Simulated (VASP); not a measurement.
# CaO in VASP: relaxation of the atoms with PBE

Aim: the relaxation of the atoms of CaO with PBE.

Everything below comes from runs of VASP 6.6.1. Logs are shortened: lines on timing, memory, paths and dates and some standing lists are left out, and cuts for length are marked.

## 1. The slab as given

The cell holds a slab with vacuum, 10 atoms: a = 3.421 Å, b = 4.838 Å, c = 11.842 Å, α = 90.00°, β = 90.00°, γ = 90.00°.

The cell was built by a generator and needn't be a form met in nature.

## 2. Relaxation of the atoms, PBE

The input, INCAR:

```
SYSTEM = CaO
PREC = Accurate ; ENCUT = 520
EDIFF = 1E-6 ; ISMEAR = 0
SIGMA = 0.03 ; LREAL = .False.
LASPH = .True. ; NELM = 120
ALGO = Normal ; ISIF = 2
LWAVE = .False. ; LCHARG = .False.
LDIPOL = .True. ; IDIPOL = 3
DIPOL = 0.5 0.5 0.500 ; GGA = PE
IBRION = 2 ; NSW = 90
EDIFFG = -0.01 ; KPAR = 4
```

The input, KPOINTS:

```
Automatic mesh
0
Gamma
  8 5 1
  0 0 0
```

The input, POSCAR:

```
CaO
1.0
    3.4209260200      0.0000000000      0.0000000000
    0.0000000000      4.8379200000      0.0000000000
    0.0000000000      0.0000000000     11.8418107500
Ca O
5 5
Direct
    0.0000000000      0.0000000000      0.2111163600
    0.5000000000      0.5000000000      0.3555603200
    0.0000000000      0.0000000000      0.5000042700
    0.5000000000      0.5000000000      0.6444482300
    0.0000000000      0.0000000000      0.7888836400
    0.0000000000      0.5000000000      0.2111163600
    0.5000000000      0.0000000000      0.3555603200
    0.0000000000      0.5000000000      0.5000042700
    0.5000000000      0.0000000000      0.6444482300
    0.0000000000      0.5000000000      0.7888836400
```

Potentials or basis: VASP PAW PBE potentials, release 64 (Ca_sv, O).

Run with:

```
> cat potpaw_PBE.64/Ca_sv/POTCAR potpaw_PBE.64/O/POTCAR > POTCAR
> mpirun -np 4 vasp_std > vasp.out
```

OUTCAR:

```text
SYSTEM = CaO
   PREC = Accurate
   ENCUT = 520
   EDIFF = 1E-6
   ISMEAR = 0
   LREAL = .False.
   LASPH = .True.
   NELM = 120
   ISIF = 2
   GGA = PE
   IBRION = 2
   NSW = 90
   EDIFFG = -0.01

 ion  position               nearest neighbor table
   1  0.000  0.000  0.211-   6 2.42   6 2.42   7 2.42   7 2.42
   2  0.500  0.500  0.356-   7 2.42   7 2.42   8 2.42   8 2.42   6 2.42   6 2.42
   3  0.000  0.000  0.500-   8 2.42   8 2.42   7 2.42   7 2.42   9 2.42   9 2.42
   4  0.500  0.500  0.644-  10 2.42  10 2.42   9 2.42   9 2.42   8 2.42   8 2.42
   5  0.000  0.000  0.789-   9 2.42   9 2.42  10 2.42  10 2.42
   6  0.000  0.500  0.211-   1 2.42   1 2.42   2 2.42   2 2.42
   7  0.500  0.000  0.356-   2 2.42   2 2.42   3 2.42   3 2.42   1 2.42   1 2.42
   8  0.000  0.500  0.500-   3 2.42   3 2.42   2 2.42   2 2.42   4 2.42   4 2.42
   9  0.500  0.000  0.644-   5 2.42   5 2.42   4 2.42   4 2.42   3 2.42   3 2.42
  10  0.000  0.500  0.789-   4 2.42   4 2.42   5 2.42   5 2.42

  LATTYP: Found a simple orthorhombic cell.
 ALAT       =     3.4209260200
 B/A-ratio  =     1.4142135702
 C/A-ratio  =     3.4615804846

  Lattice vectors:

 A1 = (   3.4209260200,   0.0000000000,   0.0000000000)
 A2 = (   0.0000000000,   4.8379200000,   0.0000000000)
 A3 = (   0.0000000000,   0.0000000000,  11.8418107500)

Analysis of symmetry for initial positions (statically):
=====================================================================
 Subroutine PRICEL returns:
 Original cell was already a primitive cell.

 Routine SETGRP: Setting up the symmetry group for a
 simple orthorhombic supercell.

 Subroutine GETGRP returns: Found  8 space group operations
 (whereof  8 operations were pure point group operations)
 out of a pool of  8 trial point group operations.

The static configuration has the point symmetry D_2h.

Analysis of symmetry for dynamics (positions and initial velocities):
=====================================================================
 Subroutine PRICEL returns:
 Original cell was already a primitive cell.

 Routine SETGRP: Setting up the symmetry group for a
 simple orthorhombic supercell.

 Subroutine GETGRP returns: Found  8 space group operations
 (whereof  8 operations were pure point group operations)
 out of a pool of  8 trial point group operations.

The dynamic configuration has the point symmetry D_2h.

 Subroutine INISYM returns: Found  8 space group operations
 (whereof  8 operations are pure point group operations),
 and found     1 'primitive' translations

----------------------------------------------------------------------------------------

                                     Primitive cell

  volume of cell :     195.9839

  direct lattice vectors                    reciprocal lattice vectors
     3.420926020  0.000000000  0.000000000     0.292318511  0.000000000  0.000000000
     0.000000000  4.837920000  0.000000000     0.000000000  0.206700400  0.000000000
     0.000000000  0.000000000 11.841810750     0.000000000  0.000000000  0.084446545

  length of vectors
     3.420926020  4.837920000 11.841810750     0.292318511  0.206700400  0.084446545

  position of ions in fractional coordinates (direct lattice)
     0.000000000  0.000000000  0.211116360
     0.500000000  0.500000000  0.355560320
     0.000000000  0.000000000  0.500004270
     0.500000000  0.500000000  0.644448230
     0.000000000  0.000000000  0.788883640
     0.000000000  0.500000000  0.211116360
     0.500000000  0.000000000  0.355560320
     0.000000000  0.500000000  0.500004270
     0.500000000  0.000000000  0.644448230
     0.000000000  0.500000000  0.788883640

  ion indices of the primitive-cell ions
   primitive index   ion index
                 1           1
                 2           2
                 3           3
                 4           4
                 5           5
                 6           6
                 7           7
                 8           8
                 9           9
[... 31 lines left out ...]
  0.125000  0.000000  0.000000      2.000000
  0.250000  0.000000  0.000000      2.000000
  0.375000  0.000000  0.000000      2.000000
  0.500000  0.000000  0.000000      1.000000
  0.000000  0.200000  0.000000      2.000000
  0.125000  0.200000  0.000000      4.000000
  0.250000  0.200000  0.000000      4.000000
  0.375000  0.200000  0.000000      4.000000
  0.500000  0.200000  0.000000      2.000000
  0.000000  0.400000  0.000000      2.000000
  0.125000  0.400000  0.000000      4.000000
  0.250000  0.400000  0.000000      4.000000
  0.375000  0.400000  0.000000      4.000000
  0.500000  0.400000  0.000000      2.000000
   k-points           NKPTS =     15   k-points in BZ     NKDIM =     15   number of bands    NBANDS=     48
   number of dos      NEDOS =    301   number of ions     NIONS =     10
   total plane-waves  NPLWV =  90720
   dimension x,y,z NGX =    28 NGY =   36 NGZ =   90
   dimension x,y,z NGXF=    56 NGYF=   72 NGZF=  180
   ions per type =               5   5
   NGX,Y,Z   is equivalent  to a cutoff of  13.61, 12.37, 12.64 a.u.
   NGXF,Y,Z  is equivalent  to a cutoff of  27.21, 24.74, 25.27 a.u.
 SYSTEM =  CaO
   PREC   = accura    normal or accurate (medium, high low for compatibility)
   ISTART =      0    job   : 0-new  1-cont  2-samecut
   ICHARG =      2    charge: 1-file 2-atom 10-const
   ISPIN  =      1    spin polarized calculation?
   LNONCOLLINEAR =      F non collinear calculations
   LSORBIT =      F    spin-orbit coupling
   LASPH  =      T    aspherical Exc in radial PAW
   ENCUT  =  520.0 eV  38.22 Ry    6.18 a.u.   6.36  9.00 22.02*2*pi/ulx,y,z
   NELM   =    120;   NELMIN=  2; NELMDL= -5     # of ELM steps
   EDIFF  = 0.1E-05   stopping-criterion for ELM
   LREAL  =      F    real-space projection
   EDIFFG = -.1E-01   stopping-criterion for IOM
   NSW    =     90    number of steps for IOM
   IBRION =      2    ionic relax: 0-MD 1-quasi-New 2-CG
   NFREE  =      1    steps in history (QN), initial steepest desc. (CG)
   ISIF   =      2    stress and relaxation
   ISYM   =      2    0-nonsym 1-usesym 2-fastsym
   POTIM  = 0.5000    time-step for ionic-motion
   TEBEG  =    0.0;   TEEND  =   0.0 temperature during run
   PSTRESS=    0.0 pullay stress
   NELECT =      80.0000    total number of electrons
   NUPDOWN=      -1.0000    fix difference up-down
   EMIN   =  10.00;   EMAX   =-10.00  energy-range for DOS
   EFERMI =   0.00;   METHOD = LEGACY
   ISMEAR =     0;   SIGMA  =   0.03  broadening in eV -4-tet -1-fermi 0-gaus
   EFERMI_NEDOS =   21; number of points for ismear=-14 and -15
   IALGO  =     38    algorithm
   IMIX   =      4    mixing-type and parameters
     AMIX     =   0.40;   BMIX     =  1.00
     AMIX_MAG =   1.60;   BMIX_MAG =  1.00
  volume/ion in A,a.u.               =      19.60       132.26
  Fermi-wavevector in a.u.,A,eV,Ry     =   1.214408  2.294899 20.065697  1.474787
  Thomas-Fermi vector in A             =   2.349829
   LORBIT       =      0    0 simple, 1 ext, 2 COOP (PROOUT), +10 PAW based schemes
   GGA     = PE    functional components
   LHFCALC =     F    Hartree Fock is set to
   AEXX    =    0.0000 exact exchange contribution
   IVDW    =     0    specifies the selected vdW correction
   LEPSILON=     F    determine dielectric tensor
   LRPA    =     F    only Hartree local field effects (RPA)
 conjugate gradient relaxation of ions
 non-spin polarized calculation
 Gauss-broadening in eV      SIGMA  =   0.03
  energy-cutoff  :      520.00
  volume of cell :      195.98
 maximum number of plane-waves:      5302
 NGX is ok and might be reduce to    28
   NGX = 13   NGY = 17   NGZ = 45

--------------------------------------- Ionic step        1  -------------------------------------------

 number of electron      79.9999970 magnetization

 Free energy of the ion-electron system (eV)
  ---------------------------------------------------
  ext. energy  EPLUGINS =         0.00000000
  ---------------------------------------------------
  free energy    TOTEN  =       -60.55378441 eV

  energy without entropy =      -60.55378441  energy(sigma->0) =      -60.55378441

------------------------ aborting loop because EDIFF is reached ----------------------------------------

  FORCE on cell =-STRESS in cart. coord.  units (eV):
  Direction    XX          YY          ZZ          XY          YZ          ZX
  --------------------------------------------------------------------------------------
  -------------------------------------------------------------------------------------
  Total        2.5793096    -11.3212845     -3.7021444      0.0000000      0.0000000      0.0000000
  in kB       21.0859698    -92.5519993    -30.2651932      0.0000000      0.0000000      0.0000000
  external PRESSURE =     -33.9104076 kB  Pullay stress =       0.0000000 kB
[... 113 lines left out ...]
  FREE ENERGIE OF THE ION-ELECTRON SYSTEM (eV)
  ---------------------------------------------------
  free  energy   TOTEN  =       -60.8481675525 eV

  energy  without entropy=      -60.8481675525  energy(sigma->0) =      -60.84816755

[... ionic steps 4 to 10 ...]

--------------------------------------- Ionic step       11  -------------------------------------------

 number of electron      79.9999973 magnetization

------------------------ aborting loop because EDIFF is reached ----------------------------------------
[... 83 lines left out ...]
--------------------------------------- Ionic step       13  -------------------------------------------

 number of electron      79.9999972 magnetization

 dipolmoment           0.000000      0.000000     -0.001933 electrons x Angstroem

 Free energy of the ion-electron system (eV)
  ---------------------------------------------------
  ext. energy  EPLUGINS =         0.00000000
  ---------------------------------------------------
  free energy    TOTEN  =       -60.86839701 eV

  energy without entropy =      -60.86839701  energy(sigma->0) =      -60.86839701

 E-fermi :   1.3982     XC(G=0):  -8.2932

 val. band max:        1.1767254164   @ k =   0.0000   0.0000   0.0000
 cond. band min:       2.6415575827   @ k =   0.0000   0.0000   0.0000
 fundamental gap:      1.4648321662
 Fermi energy:         1.3981882124

 k-point     1 :       0.0000    0.0000    0.0000
  band No.  band energies     occupation
      1     -38.3144      2.00000
      2     -38.2941      2.00000
      3     -37.7287      2.00000
      4     -36.5264      2.00000
      5     -36.5095      2.00000
      6     -19.7287      2.00000
[... 754 lines left out ...]
     47       6.6042      0.00000
     48       6.8409      0.00000

------------------------ aborting loop because EDIFF is reached ----------------------------------------

 vacuum level on the upper side and lower side of the slab       (xc-potential included)        -1.623        -1.603

  FORCE on cell =-STRESS in cart. coord.  units (eV):
  Direction    XX          YY          ZZ          XY          YZ          ZX
  --------------------------------------------------------------------------------------
  -------------------------------------------------------------------------------------
  Total        4.9467800     -8.5769371      0.7305852      0.0000000      0.0000000      0.0000000
  in kB       40.4401446    -70.1168387      5.9725662      0.0000000      0.0000000      0.0000000
  external PRESSURE =      -7.9013760 kB  Pullay stress =       0.0000000 kB
[... 25 lines left out ...]
  FREE ENERGIE OF THE ION-ELECTRON SYSTEM (eV)
  ---------------------------------------------------
  free  energy   TOTEN  =       -60.8683970097 eV

  energy  without entropy=      -60.8683970097  energy(sigma->0) =      -60.86839701

 reached required accuracy - stopping structural energy minimisation

 vacuum level on the upper side and lower side of the slab         3.004         3.025
```

Run time: 4 min. Hardware: 4 MPI ranks of Intel Xeon Platinum 8488C (Sapphire Rapids), shared host; peak memory 0.36 GiB.

What came out:

- Free energy: -60.8684 eV
- Energy gained by relaxing: 31.5 meV/atom
- Ionic steps: 13
- Largest force after relaxing: 0.009 eV/Å
- Band gap on the k mesh: 1.46 eV, direct

Forces on the atoms (eV/Å):
```
Ca   0.000  0.000  0.009
Ca   0.000  0.000  0.000
Ca   0.000  0.000  0.000
Ca   0.000  0.000  0.000
Ca   0.000  0.000 -0.009
O    0.000  0.000 -0.007
O    0.000  0.000 -0.005
O    0.000  0.000  0.000
O    0.000  0.000  0.005
O    0.000  0.000  0.007
```

Step by step:
```
step  energy change (eV)  largest force (eV/Å)  pressure (GPa)
   1              0.0000                0.9175           -3.39
   2             -0.1898                0.5182           -2.78
   3             -0.2944                0.2711           -1.50
   4             -0.3032                0.1533           -1.34
   5             -0.3040                0.1702           -1.27
   6             -0.3093                0.1001           -1.19
   7             -0.3109                0.1077           -1.09
   8             -0.3109                0.0923           -1.11
   9             -0.3128                0.0669           -1.02
  10             -0.3145                0.0366           -0.79
  11             -0.3145                0.0330           -0.81
  12             -0.3146                0.0231           -0.77
  13             -0.3146                0.0092           -0.79
```

Final structure:
```
CELL_PARAMETERS angstrom
3.42093 0.00000 0.00000
0.00000 4.83792 0.00000
0.00000 0.00000 11.84181
ATOMIC_POSITIONS crystal
Ca 0.00000 0.00000 0.22133
Ca 0.50000 0.50000 0.35068
Ca 0.00000 0.00000 0.50000
Ca 0.50000 0.50000 0.64933
Ca 0.00000 0.00000 0.77867
O 0.00000 0.50000 0.22304
O 0.50000 0.00000 0.35019
O 0.00000 0.50000 0.50000
O 0.50000 0.00000 0.64982
O 0.00000 0.50000 0.77696
```

Refining the calculation:

The output of the VASP run above holds a warning:

```
The minimum charge density times volume of the cell along the axis
of the dipole correction is larger 1E-1, which could mean that your
workfunction is not accurate as there is no field free region in
your cell. Please consider either increasing the size of your cell
along the dipole correction (vacuum dimension) or perhaps
increasing the precision of your calculation.
```

The vacuum is too thin. The density hasn't died away where the dipole correction puts its step in the potential, so the correction isn't reliable.

The run was repeated with 8 Å more vacuum around the slab, and nothing else changed.

The warning no longer appears.

|  | first run | second run |
| --- | --- | --- |
| dipole moment along the normal (e·Å) | -0.002 | -0.002 |
| gap on the k mesh (eV) | 1.46 | 1.97 |
| energy per atom, σ → 0 (eV) | -6.0868 | -6.0931 |

With the change the gap rises by 0.51 eV and the energy per atom falls by 0.0063 eV. As far as this setting goes, the second run's values are the better ones. The other settings are as before, and weren't tested.

Both runs used VASP 6.6.1, the later one in a build with local bug fixes that don't change this comparison. The second took 47 min on one core of an Intel Xeon Platinum 8375C, on a shared host.
